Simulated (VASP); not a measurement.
# MoS2 in VASP: relaxation of cell and atoms with PBE+D3(BJ)

Aim: the relaxation of cell and atoms of MoS2 with PBE+D3(BJ).

Everything below comes from runs of VASP 6.6.1. Logs are shortened: lines on timing, memory, paths and dates and some standing lists are left out, and cuts for length are marked.

## 1. The cell of the first run

The cell holds a slab with vacuum, 6 atoms: a = 3.468 Å, b = 3.468 Å, c = 28.000 Å, α = 90.00°, β = 90.00°, γ = 120.00°.

## 2. Relaxation of cell and atoms, PBE+D3(BJ)

INCAR

```
SYSTEM = MoS2
ALGO = Normal ; DIPOL = 0.5 0.5 0.500
EDIFF = 1E-7 ; EDIFFG = -0.005
ENCUT = 500 ; GGA = PE
GGA_COMPAT = .False. ; IBRION = 2
IDIPOL = 3 ; ISIF = 3
ISMEAR = -1 ; IVDW = 12
LASPH = .True. ; LCHARG = .False.
LDIPOL = .True. ; LREAL = .False.
LWAVE = .False. ; NELM = 120
NELMDL = -8 ; NELMIN = 4
NSW = 80 ; PREC = Accurate
SIGMA = 0.02
```

KPOINTS

```
k-points
0
Gamma
  12 12 1
  0 0 0
```

POSCAR

```
MoS2
1.0
    3.4681845800      0.0000000000      0.0000000000
   -1.7340922900      3.0035359513      0.0000000000
    0.0000000000      0.0000000000     28.0000000000
Mo S
2 4
Direct
    0.3333333333      0.6666666667      0.3856471614
    0.3333333333      0.6666666667      0.6143528386
    0.6666666667      0.3333333333      0.4461160714
    0.6666666667      0.3333333333      0.3251782514
    0.0000000000      0.0000000000      0.6748217486
    0.0000000000      0.0000000000      0.5538839286
```

Potentials or basis: VASP PAW PBE potentials, release 64 (Mo_sv, S).

Run with:

```sh
$ cat potpaw_PBE.64/Mo_sv/POTCAR potpaw_PBE.64/S/POTCAR > POTCAR
$ mpirun -np 1 vasp_std > vasp.out
```

OUTCAR:

```text
SYSTEM = MoS2
   EDIFF = 1E-7
   EDIFFG = -0.005
   ENCUT = 500
   GGA = PE
   IBRION = 2
   ISIF = 3
   ISMEAR = -1
   IVDW = 12
   LASPH = .True.
   LREAL = .False.
   NELM = 120
   NELMDL = -8
   NELMIN = 4
   NSW = 80
   PREC = Accurate
 IVDW          = 12

 ion  position               nearest neighbor table
   1  0.333  0.667  0.386-   3 2.62   4 2.62   3 2.62   4 2.62   3 2.62   4 2.62
   2  0.333  0.667  0.614-   6 2.62   5 2.62   6 2.62   5 2.62   6 2.62   5 2.62
   3  0.667  0.333  0.446-   1 2.62   1 2.62   1 2.62
   4  0.667  0.333  0.325-   1 2.62   1 2.62   1 2.62
   5  0.000  0.000  0.675-   2 2.62   2 2.62   2 2.62
   6  0.000  0.000  0.554-   2 2.62   2 2.62   2 2.62

  LATTYP: Found a hexagonal cell.
 ALAT       =     3.4681845800
 C/A-ratio  =     8.0733880663

  Lattice vectors:

 A1 = (   3.4681845800,   0.0000000000,   0.0000000000)
 A2 = (  -1.7340922900,   3.0035359513,   0.0000000000)
 A3 = (   0.0000000000,   0.0000000000,  28.0000000000)

Analysis of symmetry for initial positions (statically):
=====================================================================
 Subroutine PRICEL returns:
 Original cell was already a primitive cell.

 Routine SETGRP: Setting up the symmetry group for a
 hexagonal supercell.

 Subroutine GETGRP returns: Found 12 space group operations
 (whereof  6 operations were pure point group operations)
 out of a pool of 24 trial point group operations.

The static configuration has the point symmetry C_3v.
 The point group associated with its full space group is D_3d.

Analysis of symmetry for dynamics (positions and initial velocities):
=====================================================================
 Subroutine PRICEL returns:
 Original cell was already a primitive cell.

 Routine SETGRP: Setting up the symmetry group for a
 hexagonal supercell.

 Subroutine GETGRP returns: Found 12 space group operations
 (whereof  6 operations were pure point group operations)
 out of a pool of 24 trial point group operations.

The dynamic configuration has the point symmetry C_3v.
 The point group associated with its full space group is D_3d.

 Subroutine INISYM returns: Found 12 space group operations
 (whereof  6 operations are pure point group operations),
 and found     1 'primitive' translations

----------------------------------------------------------------------------------------

                                     Primitive cell

  volume of cell :     291.6709

  direct lattice vectors                    reciprocal lattice vectors
     3.468184580  0.000000000  0.000000000     0.288335288  0.166470456  0.000000000
    -1.734092290  3.003535951  0.000000000     0.000000000  0.332940912  0.000000000
     0.000000000  0.000000000 28.000000000     0.000000000  0.000000000  0.035714286

  length of vectors
     3.468184580  3.468184580 28.000000000     0.332940912  0.332940912  0.035714286

  position of ions in fractional coordinates (direct lattice)
     0.333333333  0.666666667  0.385647161
     0.333333333  0.666666667  0.614352839
     0.666666667  0.333333333  0.446116071
     0.666666667  0.333333333  0.325178251
     0.000000000  0.000000000  0.674821749
     0.000000000  0.000000000  0.553883929

  ion indices of the primitive-cell ions
   primitive index   ion index
                 1           1
                 2           2
                 3           3
                 4           4
                 5           5
                 6           6

----------------------------------------------------------------------------------------

 KPOINTS: k-points

Automatic generation of k-mesh.
 Grid dimensions read from file:
 generate k-points for:   12   12    1

 Generating k-lattice:

  Cartesian coordinates                     Fractional coordinates (reciprocal lattice)
     0.024027941  0.013872538  0.000000000     0.083333333  0.000000000  0.000000000
     0.000000000  0.027745076  0.000000000     0.000000000  0.083333333  0.000000000
     0.000000000  0.000000000  0.035714286     0.000000000  0.000000000  1.000000000

  Length of vectors
     0.027745076  0.027745076  0.035714286

  Shift w.r.t. Gamma in fractional coordinates (k-lattice)
     0.000000000  0.000000000  0.000000000

 Subroutine IBZKPT returns following result:
 ===========================================

 Found     19 irreducible k-points:

 Following reciprocal coordinates:
            Coordinates               Weight
  0.000000  0.000000  0.000000      1.000000
  0.083333  0.000000  0.000000      6.000000
  0.166667  0.000000  0.000000      6.000000
  0.250000  0.000000  0.000000      6.000000
  0.333333  0.000000  0.000000      6.000000
  0.416667  0.000000  0.000000      6.000000
[... 11 lines left out ...]
  0.333333  0.250000  0.000000     12.000000
  0.333333  0.333333  0.000000      2.000000
   k-points           NKPTS =     19   k-points in BZ     NKDIM =     19   number of bands    NBANDS=     31
   number of dos      NEDOS =    301   number of ions     NIONS =      6
   total plane-waves  NPLWV = 164640
   dimension x,y,z NGX =    28 NGY =   28 NGZ =  210
   dimension x,y,z NGXF=    56 NGYF=   56 NGZF=  420
   ions per type =               2   4
   NGX,Y,Z   is equivalent  to a cutoff of  13.42, 13.42, 12.47 a.u.
   NGXF,Y,Z  is equivalent  to a cutoff of  26.84, 26.84, 24.94 a.u.
 SYSTEM =  MoS2
   PREC   = accura    normal or accurate (medium, high low for compatibility)
   ISTART =      0    job   : 0-new  1-cont  2-samecut
   ICHARG =      2    charge: 1-file 2-atom 10-const
   ISPIN  =      1    spin polarized calculation?
   LNONCOLLINEAR =      F non collinear calculations
   LSORBIT =      F    spin-orbit coupling
   LASPH  =      T    aspherical Exc in radial PAW
   ENCUT  =  500.0 eV  36.75 Ry    6.06 a.u.   6.32  6.32 51.05*2*pi/ulx,y,z
   NELM   =    120;   NELMIN=  4; NELMDL= -8     # of ELM steps
   EDIFF  = 0.1E-06   stopping-criterion for ELM
   LREAL  =      F    real-space projection
   EDIFFG = -.5E-02   stopping-criterion for IOM
   NSW    =     80    number of steps for IOM
   IBRION =      2    ionic relax: 0-MD 1-quasi-New 2-CG
   NFREE  =      1    steps in history (QN), initial steepest desc. (CG)
   ISIF   =      3    stress and relaxation
   ISYM   =      2    0-nonsym 1-usesym 2-fastsym
   POTIM  = 0.5000    time-step for ionic-motion
   TEBEG  =    0.0;   TEEND  =   0.0 temperature during run
   PSTRESS=    0.0 pullay stress
   NELECT =      52.0000    total number of electrons
   NUPDOWN=      -1.0000    fix difference up-down
   EMIN   =  10.00;   EMAX   =-10.00  energy-range for DOS
   EFERMI =   0.00;   METHOD = LEGACY
   ISMEAR =    -1;   SIGMA  =   0.02  broadening in eV -4-tet -1-fermi 0-gaus
   EFERMI_NEDOS =   21; number of points for ismear=-14 and -15
   IALGO  =     38    algorithm
   IMIX   =      4    mixing-type and parameters
     AMIX     =   0.40;   BMIX     =  1.00
     AMIX_MAG =   1.60;   BMIX_MAG =  1.00
  volume/ion in A,a.u.               =      48.61       328.05
  Fermi-wavevector in a.u.,A,eV,Ry     =   0.921393  1.741180 11.550872  0.848965
  Thomas-Fermi vector in A             =   2.046804
   LORBIT       =      0    0 simple, 1 ext, 2 COOP (PROOUT), +10 PAW based schemes
   GGA     = PE    functional components
   LHFCALC =     F    Hartree Fock is set to
   AEXX    =    0.0000 exact exchange contribution
   IVDW    =    12    specifies the selected vdW correction
   LEPSILON=     F    determine dielectric tensor
   LRPA    =     F    only Hartree local field effects (RPA)
 conjugate gradient relaxation of ions
 non-spin polarized calculation
  energy-cutoff  :      500.00
  volume of cell :      291.67
 maximum number of plane-waves:      7441
 NGX is ok and might be reduce to    28
   NGX = 13   NGY = 13   NGZ =103

 dipolmoment           0.000000      0.000000      0.000000 electrons x Angstroem

--------------------------------------- Ionic step        1  -------------------------------------------

 number of electron      52.0000002 magnetization

 Free energy of the ion-electron system (eV)
  ---------------------------------------------------
  ext. energy  EPLUGINS =         0.00000000
  ---------------------------------------------------
  free energy    TOTEN  =       -41.21809801 eV

  energy without entropy =      -41.21809801  energy(sigma->0) =      -41.21809801

 E-fermi :  -0.5401     XC(G=0):  -4.8436

 val. band max:       -0.9265515638   @ k =   0.0000   0.0000   0.0000
 cond. band min:      -0.1212531556   @ k =   0.3333   0.3333   0.0000
 fundamental gap:      0.8052984082
 Fermi energy:        -0.5400847532

 k-point     1 :       0.0000    0.0000    0.0000
  band No.  band energies     occupation
      1     -62.5055      2.00000
      2     -62.5054      2.00000
      3     -36.4827      2.00000
      4     -36.4827      2.00000
      5     -36.4530      2.00000
      6     -36.4530      2.00000
[... 760 lines left out ...]
  FREE ENERGIE OF THE ION-ELECTRON SYSTEM (eV)
  ---------------------------------------------------
  free  energy   TOTEN  =       -45.7558145874 eV

  energy  without entropy=      -45.7558145862  energy(sigma->0) =      -45.75581459

[... ionic steps 4 to 18 ...]

--------------------------------------- Ionic step       19  -------------------------------------------

 number of electron      52.0000001 magnetization

------------------------ aborting loop because EDIFF is reached ----------------------------------------

 Edisp (eV)   -2.24910

 E8    (eV) :    -0.9393
[... 77 lines left out ...]
  energy  without entropy=      -45.8678495757  energy(sigma->0) =      -45.86784958

--------------------------------------- Ionic step       21  -------------------------------------------

 number of electron      52.0000001 magnetization

 dipolmoment           0.000000     -0.000000      0.000000 electrons x Angstroem

 Free energy of the ion-electron system (eV)
  ---------------------------------------------------
  ext. energy  EPLUGINS =         0.00000000
  ---------------------------------------------------
  free energy    TOTEN  =       -43.61883381 eV

  energy without entropy =      -43.61883381  energy(sigma->0) =      -43.61883381

 E-fermi :   1.1605     XC(G=0):  -5.4300

 val. band max:        0.5845581545   @ k =   0.0000   0.0000   0.0000
 cond. band min:       1.8389576897   @ k =   0.3333   0.3333   0.0000
 fundamental gap:      1.2543995352
 Fermi energy:         1.1604813245

 k-point     1 :       0.0000    0.0000    0.0000
  band No.  band energies     occupation
      1     -60.7555      2.00000
      2     -60.7555      2.00000
      3     -34.9184      2.00000
      4     -34.9184      2.00000
      5     -34.6792      2.00000
      6     -34.6792      2.00000
[... 635 lines left out ...]
     30       3.0376      0.00000
     31       3.7855      0.00000

------------------------ aborting loop because EDIFF is reached ----------------------------------------

 vacuum level on the upper side and lower side of the slab       (xc-potential included)        -0.008        -0.008

 Edisp (eV)   -2.24902

 E8    (eV) :    -0.9392

  FORCE on cell =-STRESS in cart. coord.  units (eV):
  Direction    XX          YY          ZZ          XY          YZ          ZX
  --------------------------------------------------------------------------------------
  -------------------------------------------------------------------------------------
  Total       0.00265     0.00265    -0.01102    -0.00000     0.00000     0.00000
  in kB       0.01858     0.01858    -0.07735    -0.00000     0.00000     0.00000
  external pressure =       -0.01 kB  Pullay stress =        0.00 kB
[... 21 lines left out ...]
  FREE ENERGIE OF THE ION-ELECTRON SYSTEM (eV)
  ---------------------------------------------------
  free  energy   TOTEN  =       -45.8678513830 eV

  energy  without entropy=      -45.8678513830  energy(sigma->0) =      -45.86785138

 reached required accuracy - stopping structural energy minimisation

 vacuum level on the upper side and lower side of the slab         5.967         5.967
```

Wall time 39 min (1 thread of AMD EPYC 9R45 (Zen 5), shared host); peak memory 0.51 GiB.

Results:

```yaml
Free_energy: -45.8679 eV
Relaxed_cell: a = 3.154 Å, b = 3.154 Å, c = 26.490 Å, α = 90.00°, β = 90.00°, γ = 120.00°
Space_group_after_relaxing_to_0.1_Å: P-3m1 (No. 164)
Largest_force_after_relaxing: 0.004 eV/Å
Band_gap_on_the_k_mesh: 1.25 eV (least direct gap 1.76 eV)
Dispersion_energy_per_atom: -0.375 eV
```

Forces in eV/Å, atoms in the order of the input:
```
Mo   0.000  0.000 -0.003
Mo   0.000  0.000  0.003
S    0.000  0.000  0.000
S    0.000  0.000 -0.004
S    0.000  0.000  0.004
S    0.000  0.000  0.000
```

Final structure:
```
Mo S
1.0
     3.15414    0.00000    0.00000
    -1.57707    2.73157    0.00000
     0.00000    0.00000   26.48981
Mo S
2 4
Cartesian
  0.0000 1.8210 10.2105
  0.0000 1.8210 16.2793
  1.5771 0.9105 11.7726
  1.5771 0.9105 8.6437
  0.0000 0.0000 17.8461
  0.0000 0.0000 14.7172
```

Levels at points of the mesh, in eV from the valence-band top:
| k point | band 24 | band 25 | band 26 | band 27 | band 28 | band 29 |
| --- | --- | --- | --- | --- | --- | --- |
| (0.00, 0.00, 0.00) | -1.81 | -0.78 | 0.00 | 2.26 | 2.26 | 2.36 |
| (0.50, 0.00, 0.00) | -1.38 | -1.25 | -1.03 | 1.82 | 1.85 | 2.34 |

In VASP's log, the TOTEN of an electronic step leaves out the dispersion correction, which the final TOTEN includes.

Checking the settings:

There is a fault in the input of the VASP run above. ISIF = 3 relaxes the whole cell, including the vector across the vacuum. That length has no physical value to relax to, so the relaxed volume means nothing, and if the vacuum shrinks the periodic images begin to interact. Only the in-plane vectors should relax.

The run was repeated with this line in the INCAR, and nothing else changed:

```
LATTICE_CONSTRAINTS = .TRUE. .TRUE. .FALSE.
```

|  | first run | second run |
| --- | --- | --- |
| length of the vector across the vacuum (Å) | 26.490 | 28.000 |
| relaxed length of the first cell vector (Å) | 3.154 | 3.154 |
| relaxed length of the second cell vector (Å) | 3.154 | 3.154 |
| gap on the k mesh (eV) | 1.25 | 1.29 |

The first run's third vector and volume are artefacts of the relaxation. The in-plane vectors agree to 0.002 Å, so those stand.

Both runs used VASP 6.6.1, the later one in a build with local bug fixes that don't change this comparison. The second took 44 min on one core of an Intel Xeon 6975P-C, on a shared host.
